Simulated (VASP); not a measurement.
# MgO (P6_3mc) in VASP: settings compared

The runs below take MgO through single point, with LDA, PBE.

Everything below comes from runs of VASP 6.6.1. Logs are shortened: lines on timing, memory, paths and dates and some standing lists are left out, and cuts for length are marked.

## (1) The cell of the first run

Symmetry: P6_3mc, No. 186, hexagonal system. Conventional cell: a = 3.286 Å, b = 3.286 Å, c = 4.949 Å, α = 90.00°, β = 90.00°, γ = 120.00°. Within 2.6 Å of Mg (site symmetry 3m) lie 4 O at 1.96 to 1.98 Å. O (site symmetry 3m) has 4 Mg at 1.96 to 1.98 Å within 2.6 Å.

## (2) Single point, LDA

File INCAR:

```
SYSTEM = MgO
PREC = Accurate
ENCUT = 600
EDIFF = 1E-6
ISMEAR = -1
SIGMA = 0.05
LREAL = .False.
LASPH = .True.
NELM = 120
ALGO = Normal
ISIF = 2
LWAVE = .False.
LCHARG = .True.
LELF = .True.
LVHAR = .True.
NBANDS = 24
GGA_COMPAT = .False.
```

File KPOINTS:

```
Automatic mesh
0
Gamma
  9 9 6
  0 0 0
```

File POSCAR:

```
MgO
1.0
    3.2855864049      0.0000000000      0.0000000000
   -1.6427932025      2.8454012930      0.0000000000
    0.0000000000      0.0000000000      4.9494385035
Mg O
2 2
Direct
    0.6666666667      0.3333333333      0.5021597400
    0.3333333333      0.6666666667      0.0021597400
    0.6666666667      0.3333333333      0.9024402600
    0.3333333333      0.6666666667      0.4024402600
```

Potentials or basis: VASP PAW LDA potentials, release 64 (Mg_sv, O).

Run with:

```
$ cat potpaw_LDA.64/Mg_sv/POTCAR potpaw_LDA.64/O/POTCAR > POTCAR
$ mpirun -np 1 vasp_std > vasp.out
```

OUTCAR:

```text
SYSTEM = MgO
   PREC = Accurate
   ENCUT = 600
   EDIFF = 1E-6
   ISMEAR = -1
   LREAL = .False.
   LASPH = .True.
   NELM = 120
   ISIF = 2

 ion  position               nearest neighbor table
   1  0.667  0.333  0.502-   4 1.96   4 1.96   4 1.96   3 1.98
   2  0.333  0.667  0.002-   3 1.96   3 1.96   3 1.96   4 1.98
   3  0.667  0.333  0.902-   2 1.96   2 1.96   2 1.96   1 1.98
   4  0.333  0.667  0.402-   1 1.96   1 1.96   1 1.96   2 1.98

  LATTYP: Found a hexagonal cell.
 ALAT       =     3.2855864049
 C/A-ratio  =     1.5064094787

  Lattice vectors:

 A1 = (   3.2855864049,   0.0000000000,   0.0000000000)
 A2 = (  -1.6427932025,   2.8454012930,   0.0000000000)
 A3 = (   0.0000000000,   0.0000000000,   4.9494385035)

Analysis of symmetry for initial positions (statically):
=====================================================================
 Subroutine PRICEL returns:
 Original cell was already a primitive cell.

 Routine SETGRP: Setting up the symmetry group for a
 hexagonal supercell.

 Subroutine GETGRP returns: Found 12 space group operations
 (whereof  6 operations were pure point group operations)
 out of a pool of 24 trial point group operations.

The static configuration has the point symmetry C_3v.
 The point group associated with its full space group is C_6v.

Analysis of symmetry for dynamics (positions and initial velocities):
=====================================================================
 Subroutine PRICEL returns:
 Original cell was already a primitive cell.

 Routine SETGRP: Setting up the symmetry group for a
 hexagonal supercell.

 Subroutine GETGRP returns: Found 12 space group operations
 (whereof  6 operations were pure point group operations)
 out of a pool of 24 trial point group operations.

The dynamic configuration has the point symmetry C_3v.
 The point group associated with its full space group is C_6v.

 Subroutine INISYM returns: Found 12 space group operations
 (whereof  6 operations are pure point group operations),
 and found     1 'primitive' translations

----------------------------------------------------------------------------------------

                                     Primitive cell

[... 89 lines left out ...]
   LNONCOLLINEAR =      F non collinear calculations
   LSORBIT =      F    spin-orbit coupling
   LASPH  =      T    aspherical Exc in radial PAW
   ENCUT  =  600.0 eV  44.10 Ry    6.64 a.u.   6.56  6.56  9.89*2*pi/ulx,y,z
   NELM   =    120;   NELMIN=  2; NELMDL= -5     # of ELM steps
   EDIFF  = 0.1E-05   stopping-criterion for ELM
   LREAL  =      F    real-space projection
   EDIFFG = 0.1E-04   stopping-criterion for IOM
   NSW    =      0    number of steps for IOM
   IBRION =     -1    ionic relax: 0-MD 1-quasi-New 2-CG
   NFREE  =      0    steps in history (QN), initial steepest desc. (CG)
   ISIF   =      2    stress and relaxation
   ISYM   =      2    0-nonsym 1-usesym 2-fastsym
   POTIM  = 0.5000    time-step for ionic-motion
   TEBEG  =    0.0;   TEEND  =   0.0 temperature during run
   PSTRESS=    0.0 pullay stress
   NELECT =      32.0000    total number of electrons
   NUPDOWN=      -1.0000    fix difference up-down
   EMIN   =  10.00;   EMAX   =-10.00  energy-range for DOS
   EFERMI =   0.00;   METHOD = LEGACY
   ISMEAR =    -1;   SIGMA  =   0.05  broadening in eV -4-tet -1-fermi 0-gaus
   EFERMI_NEDOS =   21; number of points for ismear=-14 and -15
   IALGO  =     38    algorithm
   IMIX   =      4    mixing-type and parameters
     AMIX     =   0.40;   BMIX     =  1.00
     AMIX_MAG =   1.60;   BMIX_MAG =  1.00
  volume/ion in A,a.u.               =      11.57        78.06
  Fermi-wavevector in a.u.,A,eV,Ry     =   1.447729  2.735812 28.516726  2.095920
  Thomas-Fermi vector in A             =   2.565651
   LORBIT       =      0    0 simple, 1 ext, 2 COOP (PROOUT), +10 PAW based schemes
   GGA     = CA    functional components
   LHFCALC =     F    Hartree Fock is set to
   AEXX    =    0.0000 exact exchange contribution
   IVDW    =     0    specifies the selected vdW correction
   LEPSILON=     F    determine dielectric tensor
   LRPA    =     F    only Hartree local field effects (RPA)
 non-spin polarized calculation
  energy-cutoff  :      600.00
  volume of cell :       46.27
 maximum number of plane-waves:      1580
 NGX is ok and might be reduce to    28
   NGX = 13   NGY = 13   NGZ = 19

 number of electron      31.9999974 magnetization

 Free energy of the ion-electron system (eV)
  ---------------------------------------------------
  ext. energy  EPLUGINS =         0.00000000
  ---------------------------------------------------
  free energy    TOTEN  =       -25.92399530 eV

  energy without entropy =      -25.92399530  energy(sigma->0) =      -25.92399530

 E-fermi :   1.9269     XC(G=0): -10.6343

 val. band max:        0.6951519121   @ k =   0.0000   0.0000   0.0000
 cond. band min:       4.1789552504   @ k =   0.0000   0.0000   0.0000
 fundamental gap:      3.4838033383
 Fermi energy:         1.9268770289

 k-point     1 :       0.0000    0.0000    0.0000
  band No.  band energies     occupation
      1     -70.1206      2.00000
      2     -70.1152      2.00000
      3     -37.6721      2.00000
      4     -37.6169      2.00000
      5     -37.6143      2.00000
      6     -37.6143      2.00000
[... 637 lines left out ...]
     23      14.0402      0.00000
     24      17.9818      0.00000

 [... further k-points ...]

------------------------ aborting loop because EDIFF is reached ----------------------------------------

  FORCE on cell =-STRESS in cart. coord.  units (eV):
  Direction    XX          YY          ZZ          XY          YZ          ZX
  --------------------------------------------------------------------------------------
  -------------------------------------------------------------------------------------
  Total       -0.4518294     -0.4518294     -0.4728111      0.0000000      0.0000000      0.0000000
  in kB      -15.6448976    -15.6448976    -16.3714024      0.0000000      0.0000000      0.0000000
  external PRESSURE =     -15.8870659 kB  Pullay stress =       0.0000000 kB

 VOLUME and BASIS-vectors are now :
 -----------------------------------------------------------------------------
  energy-cutoff  :      600.00
  volume of cell :       46.27
      direct lattice vectors                 reciprocal lattice vectors
     3.285586405  0.000000000  0.000000000     0.304359672  0.175722138  0.000000000
    -1.642793203  2.845401293  0.000000000     0.000000000  0.351444277  0.000000000
     0.000000000  0.000000000  4.949438503     0.000000000  0.000000000  0.202043121

 POSITION                                       TOTAL-FORCE (eV/Angst)
 -----------------------------------------------------------------------------------
      1.64279      0.94847      2.48541        -0.000000      0.000000      0.012685
     -0.00000      1.89693      0.01069         0.000000     -0.000000      0.012685
      1.64279      0.94847      4.46657        -0.000000      0.000000     -0.012685
     -0.00000      1.89693      1.99185         0.000000     -0.000000     -0.012685
 -----------------------------------------------------------------------------------
    total drift:                               -0.000001     -0.000001      0.005126

  FREE ENERGIE OF THE ION-ELECTRON SYSTEM (eV)
  ---------------------------------------------------
  free  energy   TOTEN  =       -25.9239952991 eV

  energy  without entropy=      -25.9239952991  energy(sigma->0) =      -25.92399530
```

stdout:

```text
POSCAR found type information on POSCAR MgO
 POSCAR found :  2 types and       4 ions
 scaLAPACK will be used
 LDA part: xc-table for (Slater(with rela. corr.)+CA(PZ))
 , standard interpolation
 POSCAR, INCAR and KPOINTS ok, starting setup
 FFT: planning ... GRIDC
 FFT: planning ... GRID_SOFT
 FFT: planning ... GRID
 WAVECAR not read
 entering main loop
```

Run time: 51 s. Hardware: 1 thread of Intel Xeon Platinum 8375C at 2.90GHz (Ice Lake), shared host; peak memory 0.18 GiB.

Results:

* Free energy: -25.9240 eV
* Pressure: -1.6 GPa
* Largest force: 0.013 eV/Å
* Band gap on the k mesh: 3.48 eV, direct

Forces on the atoms (eV/Å):
```
Mg   0.000  0.000  0.013
Mg   0.000  0.000  0.013
O    0.000  0.000 -0.013
O    0.000  0.000 -0.013
```

Caveat: the cutoff is under 1.25 times the usual one of these potentials, so pressure, stress and relaxed cells hold a basis-set (Pulay) error. A k mesh can miss the band edges.

## (3) Single point, LDA

This run uses another cell than the first one, of 12.51 Å³/atom, 1.082 times its volume.

Edit INCAR of step 2 so:

```diff
@@ -12,5 +12,4 @@
 LWAVE = .False.
-LCHARG = .True.
-LELF = .True.
-LVHAR = .True.
+LCHARG = .False.
+GGA = CA
 NBANDS = 24
```

File KPOINTS:

```
regular mesh
0
Gamma
  9 9 6
  0 0 0
```

File POSCAR:

```
MgO
1.0
    3.3726620253      0.0000000000      0.0000000000
   -1.6863310127      2.9208109923      0.0000000000
    0.0000000000      0.0000000000      5.0806100433
Mg O
2 2
Direct
    0.6666666667      0.3333333333      0.5021597400
    0.3333333333      0.6666666667      0.0021597400
    0.6666666667      0.3333333333      0.9024402600
    0.3333333333      0.6666666667      0.4024402600
```

Potentials or basis: VASP PAW LDA potentials, release 64 (Mg_sv, O).

Run with:

```
$ cat potpaw_LDA.64/Mg_sv/POTCAR potpaw_LDA.64/O/POTCAR > POTCAR
$ mpirun -np 1 vasp_std > vasp.out
```

It took 31 s on 1 thread of Intel Xeon 6975P-C (Granite Rapids), shared host; peak memory 0.18 GiB.

The run converged. Its results:

```
Free energy            : -25.7973 eV
Pressure               : -10.0 GPa
Largest force          : 0.081 eV/Å
Band gap on the k mesh : 3.06 eV, direct
```

Forces on the atoms (eV/Å):
```
Mg   0.000  0.000  0.081
Mg   0.000  0.000  0.081
O    0.000  0.000 -0.081
O    0.000  0.000 -0.081
```

Stress tensor (GPa, compression positive):
```
-10.42   0.00   0.00
  0.00 -10.42   0.00
  0.00   0.00  -9.15
```

Levels at points of the mesh, in eV from the valence-band top:
```tsv
k point	band 14	band 15	band 16	band 17	band 18	band 19
(0.00, 0.00, 0.00)	-0.42	-0.42	0.00	3.06	7.91	9.73
(0.00, 0.00, 0.50)	-0.59	-0.59	-0.59	5.52	5.52	12.48
```

Caveat: the cutoff is under 1.25 times the usual one of these potentials, so pressure, stress and relaxed cells hold a basis-set (Pulay) error. A k mesh can miss the band edges.

(Continued in part 2 of 2.)

A closer look at the VASP input:

A setting needs another look in some of the VASP runs behind these results. With these potentials the plane-wave cutoff is too low for an accurate stress. An incomplete basis shows most in the stress, where it acts as a false pressure (Pulay stress), and so also in a relaxed cell. The usual choice for stresses is about 1.3 times the largest ENMAX.

The runs in the next table were repeated with the change shown and all else as before. No other runs are compared here.

| run | change | quantity | first run | second run |
| --- | --- | --- | --- | --- |
| MgO, LDA, 9×9×6 mesh, Mg_sv, input cell of 11.57 Å³ per atom | ENCUT 600 → 650 | pressure (GPa) | -1.59 | -1.91 |
| MgO, LDA, 9×9×6 mesh, Mg_sv, input cell of 12.51 Å³ per atom | ENCUT 600 → 650 | pressure (GPa) | -9.99 | -10.28 |

As far as this setting goes, the second runs' values are the better ones. The other settings and the input cells are as before, and weren't tested. What the text above works out from the first values needs another look.

All runs used VASP 6.6.1, the later ones in a build with local bug fixes that don't change this comparison. The second runs took 25 s to 33 s each on one core of an Intel Xeon, on a shared host.
